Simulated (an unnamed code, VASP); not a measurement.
**Cross-check of MoSeS between VASP and the unnamed code**

One calculation is typed for both programs; each brings its own data sets. How far apart do they land? Of the first pair: The structure shown is the end of the unnamed-code relaxation below.

Main program and level: unnamed code; plane waves, with VASP 6.6.1 beside it; single point at PBEsol.

## 1. Set-up

The cell holds 3 atoms: 1 Mo, 1 S and 1 Se. Cell: a = 3.203 Å, b = 3.203 Å, c = 30.400 Å, α = 90.0°, β = 90.0°, γ = 120.0°. Vacuum lies along c.

## 2. The unnamed code: relaxation, PBEsol

The unnamed code runs on its PAW soft_1 files.

This run makes the geometry at which the two programs are then compared.

The input, input.yaml:

```yaml
crystal:
  lattice:
    - [3.2029693327, 0.0, 0.0]
    - [-1.6014846663, 2.7738528096, 0.0]
    - [0.0, 0.0, 30.4]
  atoms:
    - { symbol: Mo, position: [0.3333333333, 0.6666666667, 0.3297463016] }
    - { symbol: S, position: [0.6666666667, 0.3333333333, 0.3798918377] }
    - { symbol: Se, position: [0.6666666667, 0.3333333333, 0.2739144923] }
  periodic: [true, true, false]
kpoints:
  mp_grid: { grid: [12, 12, 1] }
hamiltonian:
  xc: pbesol
  pseudopotentials: { kind: paw, paw: { folder: soft_1 }, xc_functional: pbe }
scf:
  occupations: { method: gaussian, width: 0.02 }
output:
  forces: true
  stress: true
  eigenvalues: true
  write_density: true
  write_potential: true
  elf: true
  volumetric_format: npy
relax:
  adjacent_minimum: "off"
  f_tol: 0.005
  max_steps: 80
  cell: { stress_2d_tol: 0.02 }
```

On the command line:

```console
dft run input.yaml --threads 4 --pin off --max-ram 16384MiB --backend cpu --events-out ev --progress --plain --runs-dir out
```

Some long numbers in the logs are rounded to 6 decimals here.

The program printed:

```text
Engine: dft, aarch64-unknown-linux-gnu
Pseudopotentials: kind: paw
Pseudopotential: Mo, paw, valence charge 14, recommended cutoff 420 eV (normal), soft_1/Mo.paw
Pseudopotential: S, paw, valence charge 6, recommended cutoff 420 eV (normal), soft_1/S.paw
Pseudopotential: Se, paw, valence charge 16, recommended cutoff 420 eV (normal), soft_1/Se.paw
Functional definition: PBEsol
  exchange = pbesol_x
  correlation = pbesol_c
Crystal: 3 atoms, lattice volume = 270.091 Å³
Basis set: ecut = 420 eV, 5333 PW (Γ), exchange–correlation on 48×48×432 points (8 copies of the dense FFT grid, shifted against one another)
Bands: 22, of which v1, the nominal top of the filled ones, is band 18 counted from 1 (17 counted from 0)
Symmetry: 6 space group operations
Space group: P3m1 (ITA 156), of the structure as read, at distance tolerance 6.5e-5 Å
k-points: 19 of 144 (time reversal used)
Non-local potential: Mo, projectors of the file, l = 0: 3, l = 1: 2, l = 2: 2, l = 3: 1
Non-local potential: S, projectors of the file, l = 0: 2, l = 1: 2, l = 2: 1
Non-local potential: Se, projectors of the file, l = 0: 2, l = 1: 2, l = 2: 3, l = 3: 1
PAW form: soft (Blöchl's): semilocal exchange-correlation on the pseudo side does not see the compensation charge
PAW frozen core: Mo, regenerated for the run's functional, and the local potential with it (the file was generated under x = pbe(κ = 0.804, μ = 0.219515), c = pbe(β = 0.066725))
PAW frozen core: S, regenerated for the run's functional, and the local potential with it (the file was generated under x = pbe(κ = 0.804, μ = 0.219515), c = pbe(β = 0.066725))
PAW frozen core: Se, regenerated for the run's functional, and the local potential with it (the file was generated under x = pbe(κ = 0.804, μ = 0.219515), c = pbe(β = 0.066725))
PAW one-centre angular grid: Mo, 590 points (default); XC on 64 Gauss nodes
PAW one-centre angular grid: S, 110 points (default); XC on 64 Gauss nodes
PAW one-centre angular grid: Se, 590 points (default); XC on 64 Gauss nodes
Initial density: superposition of atomic densities (neutral atoms: chi_scale 0, normalization atom)
Initial wavefunctions: pseudopotential atomic-orbital guess
Functional: x = pbesol(κ = 0.804, μ = 0.123457), c = pbesol(β = 0.046)
SCF iter   1: F=—  HF=-11210.342572 eV  |F-HF|=—  |Δ(HF+E_count)|=         —  Δρ=3.57e-2  dr2=5.11e0  ethr=3.10e-3  ⟨swp⟩=18.0  Hψ=3851  notcnv=0
preconditioner: auto → Resta (q_TF=auto, 1.950 Å⁻¹)  ε∞=2.2  [insulator: Δε(μ)=1.737 eV  Ē_g=8.741 eV  σ=0.020 eV  W_gap=1.00  n_scr=18 (ndim 8)  ℏωp=9.6 eV  f_vac=0.763  D(μ)=0.00/eV (n_scr^D=0)  ε∞_Penn≈2.2  vacuum switching on, ρ_ref=5.5e-3 e/Å³]
SCF iter   2: F=—  HF=-11209.819517 eV  |F-HF|=—  |Δ(HF+E_count)|=   5.23e-1  Δρ=2.53e-2  dr2=5.59e0  ethr=3.10e-3  ⟨swp⟩=4.8  Hψ=1342  notcnv=0
SCF iter   3: F=—  HF=-11209.149367 eV  |F-HF|=—  |Δ(HF+E_count)|=   6.70e-1  Δρ=1.04e-2  dr2=3.00e-1  ethr=3.10e-3  ⟨swp⟩=4.6  Hψ=1062  notcnv=0
SCF iter   4: F=—  HF=-11209.085700 eV  |F-HF|=—  |Δ(HF+E_count)|=   6.37e-2  Δρ=2.73e-3  dr2=1.58e-2  ethr=8.34e-4  ⟨swp⟩=3.1  Hψ=845  notcnv=0
SCF iter   5: F=—  HF=-11209.088563 eV  |F-HF|=—  |Δ(HF+E_count)|=   2.86e-3  Δρ=1.34e-3  dr2=4.61e-2  ethr=4.38e-5  ⟨swp⟩=4.5  Hψ=1043  notcnv=0
SCF iter   6: F=—  HF=-11209.084817 eV  |F-HF|=—  |Δ(HF+E_count)|=   3.75e-3  Δρ=3.10e-4  dr2=3.12e-4  ethr=4.38e-5  ⟨swp⟩=3.5  Hψ=681  notcnv=0
SCF iter   7: F=—  HF=-11209.084981 eV  |F-HF|=—  |Δ(HF+E_count)|=   1.63e-4  Δρ=1.21e-4  dr2=5.43e-5  ethr=8.66e-7  ⟨swp⟩=3.6  Hψ=934  notcnv=0
SCF iter   8: F=—  HF=-11209.084998 eV  |F-HF|=—  |Δ(HF+E_count)|=   1.79e-5  Δρ=3.06e-5  dr2=5.95e-6  ethr=1.51e-7  ⟨swp⟩=3.5  Hψ=810  notcnv=0
SCF iter   9: F=—  HF=-11209.085000 eV  |F-HF|=—  |Δ(HF+E_count)|=   1.26e-6  Δρ=7.88e-6  dr2=3.49e-7  ethr=1.65e-8  ⟨swp⟩=3.4  Hψ=778  notcnv=0
iter 10 did not close the SCF: its close was put off until two iterations running show no level that it waits for move by more than its bar (scf_convergence_deferred on its scf_iter line)
SCF iter  10: F=-11209.085000 eV  HF=-11209.085000 eV  |F-HF|=2.33e-8  |Δ(HF+E_count)|=   1.82e-7  Δρ=2.05e-6  dr2=8.90e-9  ethr=2.78e-10  ⟨swp⟩=19.7  Hψ=4595  notcnv=0
SCF iter  11: F=-11209.085000 eV  HF=-11209.085000 eV  |F-HF|=3.95e-10  |Δ(HF+E_count)|=   2.35e-8  Δρ=4.88e-7  dr2=1.97e-9  ethr=2.47e-11  ⟨swp⟩=10.4  Hψ=3312  notcnv=0
SCF 1 converged in 11 iterations: F = -11209.085000 eV  dr2 = 1.97e-9
  greatest PAW one-centre occupation: 1.000 electrons in one spin orbital (limit 2), on the Se atom at site 2 (counted from 0), in its partial waves of l = 2
relax step   1: F+E_penalty+E_count = -11209.08499986 eV  Δ(F+E_penalty+E_count) = +0.000e0 eV  max|allowed force component| = 2.505e-3 eV/Å  Δτ_max = 0.0000 Å  P = +0.010 N/m  Ω = 270.091 Å³  fix = [c, alpha, beta]  reactions: c +0.000 N/m  (11 SCF iters, dr2 threshold 1.00e-7 eV, accepted)
Initial density: handed on by an earlier stage of this run
Initial wavefunctions: pseudopotential atomic-orbital guess (no wavefunctions were taken with the density)
iter 1 solved again at ethr=2.46e-7 eV; its pass at ethr=3.10e-3 eV (dr2=8.86e-5 eV) is discarded
SCF iter   1: F=—  HF=-11209.085003 eV  |F-HF|=—  |Δ(HF+E_count)|=         —  Δρ=1.22e-6  dr2=5.28e-9  ethr=2.46e-7  ⟨swp⟩=6.6  Hψ=5758  notcnv=0
eigensolver tolerance schedule: the retry pair's looser diagonalisation over-reported the residual by 16783.03 of it (diagonalisation noise at an unbounded share of the residual, at the tolerance the schedule requests for it); recorded, not acted on — ethr = c·dr2/N_el stays at c = 1.0e-1
preconditioner: auto → Resta (q_TF=auto, 1.950 Å⁻¹)  ε∞=2.4  [insulator: Δε(μ)=1.702 eV  Ē_g=8.016 eV  σ=0.020 eV  W_gap=1.00  n_scr=18 (ndim 8)  ℏωp=9.6 eV  f_vac=0.769  D(μ)=0.00/eV (n_scr^D=0)  ε∞_Penn≈2.4  vacuum switching on, ρ_ref=4.7e-3 e/Å³]
SCF iter   2: F=—  HF=-11209.085000 eV  |F-HF|=—  |Δ(HF+E_count)|=   3.01e-6  Δρ=8.51e-7  dr2=9.78e-9  ethr=1.47e-11  ⟨swp⟩=6.7  Hψ=1661  notcnv=0
SCF iter   3: F=—  HF=-11209.085000 eV  |F-HF|=—  |Δ(HF+E_count)|=  8.62e-10  Δρ=5.41e-7  dr2=1.75e-9  ethr=1.47e-11  ⟨swp⟩=2.4  Hψ=529  notcnv=0
SCF iter   4: F=—  HF=-11209.085000 eV  |F-HF|=—  |Δ(HF+E_count)|=  1.82e-11  Δρ=3.58e-7  dr2=9.57e-10  ethr=4.85e-12  ⟨swp⟩=2.9  Hψ=630  notcnv=0
SCF iter   5: F=—  HF=-11209.085000 eV  |F-HF|=—  |Δ(HF+E_count)|=  7.13e-10  Δρ=2.18e-7  dr2=4.37e-10  ethr=2.66e-12  ⟨swp⟩=3.4  Hψ=759  notcnv=0
SCF iter   6: F=—  HF=-11209.085000 eV  |F-HF|=—  |Δ(HF+E_count)|=  1.78e-10  Δρ=7.80e-8  dr2=4.42e-11  ethr=1.21e-12  ⟨swp⟩=2.4  Hψ=569  notcnv=0
SCF iter   7: F=-11209.085000 eV  HF=-11209.085000 eV  |F-HF|=5.46e-11  |Δ(HF+E_count)|=  3.53e-10  Δρ=1.54e-8  dr2=1.13e-12  ethr=1.00e-12  ⟨swp⟩=11.2  Hψ=3120  notcnv=0
SCF 2 converged in 7 iterations: F = -11209.085000 eV  dr2 = 1.13e-12
relax step   2: F+E_penalty+E_count = -11209.08499987 eV  Δ(F+E_penalty+E_count) = -1.775e-9 eV  max|allowed force component| = 2.504e-3 eV/Å  Δτ_max = 0.0000 Å  P = +0.010 N/m  Ω = 270.091 Å³  fix = [c, alpha, beta]  reactions: c +0.000 N/m  stress off target by 9.97e-3 N/m on what of the cell is left free  SCF on the basis re-selected at this cell (its energy is not comparable with the rows above)  (7 SCF iters)
basis re-selected at this cell: Δ(F+E_penalty+E_count) = -1.775e-9 eV, ΔP = +0.000 N/m vs the last step (what re-selecting the basis moved, of the pressure what is left beyond the Pulay correction that the steps carried, after the strain that the cell walked since its last selection, with what the two solves' SCF thresholds leave and, on support functions, any second-order correction that the steps lacked; it is no m [...]
WARN: The output density's exchange-correlation potential varies sharply where the density is thin. Do not read a vacuum level from v_tot or v_xc, or from such a field of the output density. On a cell that repeats whose density bears no net charge and no dipole along the vacuum's axis use v_es (v_loc + v_h of the components); under efield.dipole_correction with no amplitude use v_es + v_field, which holds any externa [...]
SCF converged after 7 iterations
Free energy (F): -11209.085000 eV
Harris-Foulkes:  -11209.085000 eV  (|F-HF|=5.46e-11)
Internal energy: -11209.085000 eV  (E = F + TS)
E sigma→0 (E₀):  -11209.085000 eV
Fermi energy:    -4.831212 eV
--- Per-component energies (eV) ---
  E_band       = -1098.604637
  E_kinetic    = 640.089743
  E_local      = -84408.197519  (includes V_loc(G=0)·N_el)
  E_nonlocal   = -167.955882
  E_hartree    = 41794.987583
  E_xc         = -348.513522
  E_vxc        = -393.049028  (∫ρ·V_xc dr)
  E_paw        = -5832.741422  (= ΣΔE_a)
  E_vpaw       = -359.466625  (= ΣTr[D̂ρ^β])
  E_aug_tail   = -0.000322  (compensation charges beyond the density's cutoff)
  E_ewald      = 37111.966640
  E_core_change = 1.279701  (= ΣΔE_core)
  E_smearing   = -0.000000  (= −TS)
  E_closure    = -0.000000  (closes the sum)
  Σ components = -11209.085000   (vs F -11209.085000, Δ=0.00e0)
--- Forces (eV/Å), atoms counted from 1 ---
  atom   1  Mo     0.00000000    -0.00000000    -0.00103837
  atom   2  S      0.00000000     0.00000000     0.00250432
  atom   3  Se    -0.00000000     0.00000000    -0.00146635
  max |Σ_I F_I| component: 3.98e-7 eV/Å
--- 2D stress c σ (N/m, compression-positive) ---
        0.009973      -0.000000       0.000000
       -0.000000       0.009973       0.000000
        0.000000       0.000000       0.000000
  P = ½ c Tr σ = 0.0100 N/m
--- Band table (eV; the first three rows and the last of 19) ---
  k-point 0: bands = [... 14 lower, -7.6713, -6.8370, -6.8370, -5.7536, -2.7253, -2.7253, -2.3628, -2.3628]
  k-point 1: bands = [... 14 lower, -7.8792, -6.9794, -6.7582, -5.7783, -2.9213, -2.7838, -2.6284, -2.4365]
  k-point 2: bands = [... 14 lower, -7.9096, -7.2192, -6.8088, -5.9645, -3.4823, -3.0080, -2.8853, -2.1372]
  k-point 18: bands = [... 14 lower, -9.1594, -8.6500, -7.8155, -5.6821, -3.9803, -2.8375, -2.1950, -0.8101]
--- Relaxed structure (1 steps of the walk, 1 accepted, 1 SCFs on fresh bases) ---
  F+E_penalty+E_count = -11209.08499987 eV   max|allowed force component| = 2.504e-3 eV/Å   (the final SCF, on the basis selected at the relaxed cell)
  cell:  # Å, volume = 270.0908 Å³
    - [3.202969, -2.8867490458900593e-11, 0.0]
    - [-1.601485, 2.773853, 0.0]
    - [0.0, 0.0, 30.4]
  atoms:
    - { symbol: Mo, position: [0.333333, 0.666667, 0.329746] }
    - { symbol: S, position: [0.666667, 0.333333, 0.379892] }
    - { symbol: Se, position: [0.666667, 0.333333, 0.273914] }
```

Run time: 10 s. Hardware: 4 threads of Arm Neoverse V1, shared host; peak memory 0.6 GiB.

Reading the cycles: dr2 is the Hartree energy of the density residual (eV), the measure of convergence; HF is the Harris–Foulkes estimate of the energy, which meets the free energy F at convergence.

## 3. VASP: single point, PBEsol, relaxed cell, pair 1

The same cell, functional, mesh and smearing now go to VASP, with its own data sets.

Lines of VASP's logs that name or quote its potential files are left out.

The input, INCAR:

```
SYSTEM = MoSeS
PREC = Accurate
ENCUT = 400
EDIFF = 1E-06
NELM = 120
ISMEAR = 0
SIGMA = 0.02
LREAL = .FALSE.
ALGO = Normal
GGA = PS
NBANDS = 19
LASPH = .TRUE.
LORBIT = 11
LWAVE = .FALSE.
LCHARG = .FALSE.
ISIF = 2
LDIPOL = .TRUE.
IDIPOL = 3
DIPOL = 0.5 0.5 0.328
LVHAR = .TRUE.
GGA_COMPAT = .FALSE.
EFERMI = MIDGAP
NELMDL = -8
KPAR = 2
```

The input, POSCAR:

```
MoSeS
1.0
    3.2029693327      0.0000000000      0.0000000000
   -1.6014846663      2.7738528096      0.0000000000
    0.0000000000      0.0000000000     30.4000000000
Mo S Se
1 1 1
Direct
    0.3333333333      0.6666666667      0.3297463016
    0.6666666667      0.3333333333      0.3798918377
    0.6666666667      0.3333333333      0.2739144923
```

The input, KPOINTS:

```
Automatic mesh
0
Gamma
12 12 1
0 0 0
```

PAW data sets: Mo_sv, S and Se (PBE family, release 64).

On the command line:

```console
mpirun -np 2 vasp_std
```

The program printed:

```text
[banner, memory and clock lines left out]
running    2 mpi-ranks, on    1 nodes
 distrk:  each k-point on    1 cores,    2 groups
 distr:  one band on    1 cores,    1 groups

 POSCAR found type information on POSCAR MoS Se
 POSCAR found :  3 types and       3 ions
|                                                                             |
|               ----> ADVICE to this user running VASP <----                  |
|                                                                             |
|     You enforced a specific xc type in the INCAR file but a different       |
|     [... a line on the potential file left out ...]
|     I HOPE YOU KNOW WHAT YOU ARE DOING!                                     |
|                                                                             |

 LDA part: xc-table for (Slater+PW92), standard interpolation
 POSCAR, INCAR and KPOINTS ok, starting setup
 FFT: planning ... GRIDC
 FFT: planning ... GRID_SOFT
 FFT: planning ... GRID
 WAVECAR not read
 entering main loop
       N       E                     dE             d eps       ncg     rms          rms(c)
DAV:   1     0.131330646014E+03    0.13133E+03   -0.11730E+04  1026   0.835E+02
DAV:   2    -0.125331049472E+02   -0.14386E+03   -0.14082E+03  1032   0.195E+02
DAV:   3    -0.236318467017E+02   -0.11099E+02   -0.11049E+02  1006   0.510E+01
DAV:   4    -0.237649787482E+02   -0.13313E+00   -0.13257E+00   939   0.611E+00
DAV:   5    -0.237675146924E+02   -0.25359E-02   -0.25354E-02   949   0.825E-01
DAV:   6    -0.237675981678E+02   -0.83475E-04   -0.83474E-04   954   0.138E-01
DAV:   7    -0.237676019080E+02   -0.37402E-05   -0.37401E-05   968   0.263E-02
DAV:   8    -0.237676021061E+02   -0.19805E-06   -0.19783E-06   922   0.561E-03    0.225E+01
DAV:   9    -0.228412175162E+02    0.92638E+00   -0.86937E+00   785   0.186E+01    0.730E+00
DAV:  10    -0.227009657759E+02    0.14025E+00   -0.49739E+00   801   0.125E+01    0.561E+00
DAV:  11    -0.224861005713E+02    0.21487E+00   -0.12196E+00   780   0.653E+00    0.126E+00
DAV:  12    -0.224823877263E+02    0.37128E-02   -0.51860E-02   887   0.145E+00    0.674E-01
DAV:  13    -0.224798954064E+02    0.24923E-02   -0.10992E-02   864   0.750E-01    0.236E-01
DAV:  14    -0.224796870045E+02    0.20840E-03   -0.22559E-03   894   0.289E-01    0.721E-02
[...]
DAV:  20    -0.224802292872E+02   -0.74512E-04   -0.62485E-06   904   0.928E-03    0.290E-03
DAV:  21    -0.224802560724E+02   -0.26785E-04   -0.65900E-07   741   0.371E-03    0.176E-03
DAV:  22    -0.224802850077E+02   -0.28935E-04   -0.14896E-06   776   0.387E-03    0.163E-03
DAV:  23    -0.224802914941E+02   -0.64864E-05   -0.10133E-07   674   0.127E-03    0.947E-04
DAV:  24    -0.224803005047E+02   -0.90106E-05   -0.27258E-07   608   0.148E-03    0.474E-04
DAV:  25    -0.224803034056E+02   -0.29009E-05   -0.62682E-08   613   0.811E-04    0.183E-04
DAV:  26    -0.224803053982E+02   -0.19927E-05   -0.42732E-08   548   0.525E-04    0.194E-04
DAV:  27    -0.224803061386E+02   -0.74042E-06   -0.78321E-09   483   0.292E-04
   1 F= -.22480306E+02 E0= -.22480306E+02  d E =0.000000E+00
```

OUTCAR, selected parts (step 3):

```text
ion  position               nearest neighbor table
   1  0.333  0.667  0.330-   2 2.40   2 2.40   2 2.40   3 2.51   3 2.51   3 2.51
   2  0.667  0.333  0.380-   1 2.40   1 2.40   1 2.40
   3  0.667  0.333  0.274-   1 2.51   1 2.51   1 2.51

  LATTYP: Found a hexagonal cell.
 ALAT       =     3.2029693327
 C/A-ratio  =     9.4911929657

 Subroutine GETGRP returns: Found  6 space group operations
 (whereof  6 operations were pure point group operations)

The static configuration has the point symmetry C_3v.

 Found     19 irreducible k-points:

   k-points           NKPTS =     19   k-points in BZ     NKDIM =     19   number of bands    NBANDS=     19

   dimension x,y,z NGX =    24 NGY =   24 NGZ =  200
   dimension x,y,z NGXF=    48 NGYF=   48 NGZF=  400

   ENCUT  =  400.0 eV  29.40 Ry    5.42 a.u.   5.22  5.22 49.57*2*pi/ulx,y,z

   NELECT =      26.0000    total number of electrons

 k-points in reciprocal lattice and weights: Automatic mesh
   0.00000000  0.00000000  0.00000000       0.007
   0.08333333 -0.00000000  0.00000000       0.042
   0.16666667 -0.00000000  0.00000000       0.042
   0.25000000 -0.00000000  0.00000000       0.042
   0.33333333  0.00000000  0.00000000       0.042
   0.41666667 -0.00000000  0.00000000       0.042
   0.50000000 -0.00000000  0.00000000       0.021
   0.08333333  0.08333333  0.00000000       0.042
   0.16666667  0.08333333  0.00000000       0.083
[...]
0.33333333  0.25000000  0.00000000       0.083
   0.33333333  0.33333333  0.00000000       0.014

 dipolmoment           0.000000      0.000000      0.034577 electrons x Angstroem

 average (electrostatic) potential at core
       1 -84.3595       2 -94.3376       3 -61.0346

 E-fermi :  -2.2930

 k-point     1 :       0.0000    0.0000    0.0000
  band No.  band energies     occupation
    ...
      9      -5.6075      2.00000
     10      -5.1339      2.00000
     11      -4.3009      2.00000
     12      -4.3009      2.00000
     13      -3.2223      2.00000
     14      -0.1890      0.00000
     15      -0.1890      0.00000
     16       0.1847      0.00000
     17       0.1847      0.00000
     18       1.7271      0.00000
    ...

 k-point     2 :       0.0833   -0.0000    0.0000
  band No.  band energies     occupation
    ...
      9      -5.5234      2.00000
     10      -5.3454      2.00000
     11      -4.4436      2.00000
     12      -4.2200      2.00000
     13      -3.2477      2.00000
     14      -0.3807      0.00000
     15      -0.2410      0.00000
     16      -0.0935      0.00000
     17       0.1127      0.00000
     18       1.9053      0.00000
    ...

 k-point     3 :       0.1667   -0.0000    0.0000
  band No.  band energies     occupation
    ...
      9      -5.8869      2.00000
     10      -5.3741      2.00000
     11      -4.6838      2.00000
     12      -4.2690      2.00000
     13      -3.4353      2.00000
     14      -0.9385      0.00000
     15      -0.4679      0.00000
     16      -0.3447      0.00000
     17       0.4065      0.00000
     18       2.3211      0.00000
    ...

  Total       -0.0297813     -0.0297813     -0.0132291     -0.0000000      0.0000000      0.0000000
  in kB       -0.1766624     -0.1766624     -0.0784750     -0.0000000      0.0000000      0.0000000
  external PRESSURE =      -0.1439333 kB  Pullay stress =       0.0000000 kB

  energy-cutoff  :      400.00
  volume of cell :      270.09
      direct lattice vectors                 reciprocal lattice vectors
     3.202969333  0.000000000  0.000000000     0.312210295  0.180254698  0.000000000
    -1.601484666  2.773852810  0.000000000     0.000000000  0.360509396  0.000000000
     0.000000000  0.000000000 30.400000000     0.000000000  0.000000000  0.032894737

 POSITION                                       TOTAL-FORCE (eV/Angst)
 -----------------------------------------------------------------------------------
     -0.00000      1.84924     10.02429         0.000000      0.000000      0.042533
      1.60148      0.92462     11.54871        -0.000000      0.000000      0.009230
      1.60148      0.92462      8.32700        -0.000000     -0.000000     -0.051762
 -----------------------------------------------------------------------------------
    total drift:                                0.000000     -0.000000      0.000489

  FREE ENERGIE OF THE ION-ELECTRON SYSTEM (eV)
  ---------------------------------------------------
  free  energy   TOTEN  =       -22.4803061386 eV

  energy  without entropy=      -22.4803061386  energy(sigma->0) =      -22.48030614

 vacuum level on the upper side and lower side of the slab         2.877         2.173

 total charge
# of ion       s       p       d       tot
------------------------------------------
    1        2.290   6.213   3.984  12.486
    2        1.355   2.325   0.000   3.679
    3        1.481   2.337   0.068   3.885
--------------------------------------------------
tot          5.125  10.874   4.051  20.051

[... 3 further parts left out ...]
```

The run ends at a pressure of -0.01 GPa, with forces up to 0.052 eV/Å.

(Continued in part 2 of 2.)

[Lines on the potential files, build, host, timing and source positions are cut from VASP's logs without a mark.]

[Logs are printed without paths, hosts, clocks, repeated set-up lines and the standing remarks that a program may print on its own settings, such as how far it seeks lower states.]

[Hosts, paths, dates, database ids (printed as entryN), source tags and the programs' standing remarks are cut or masked in the printed files.]
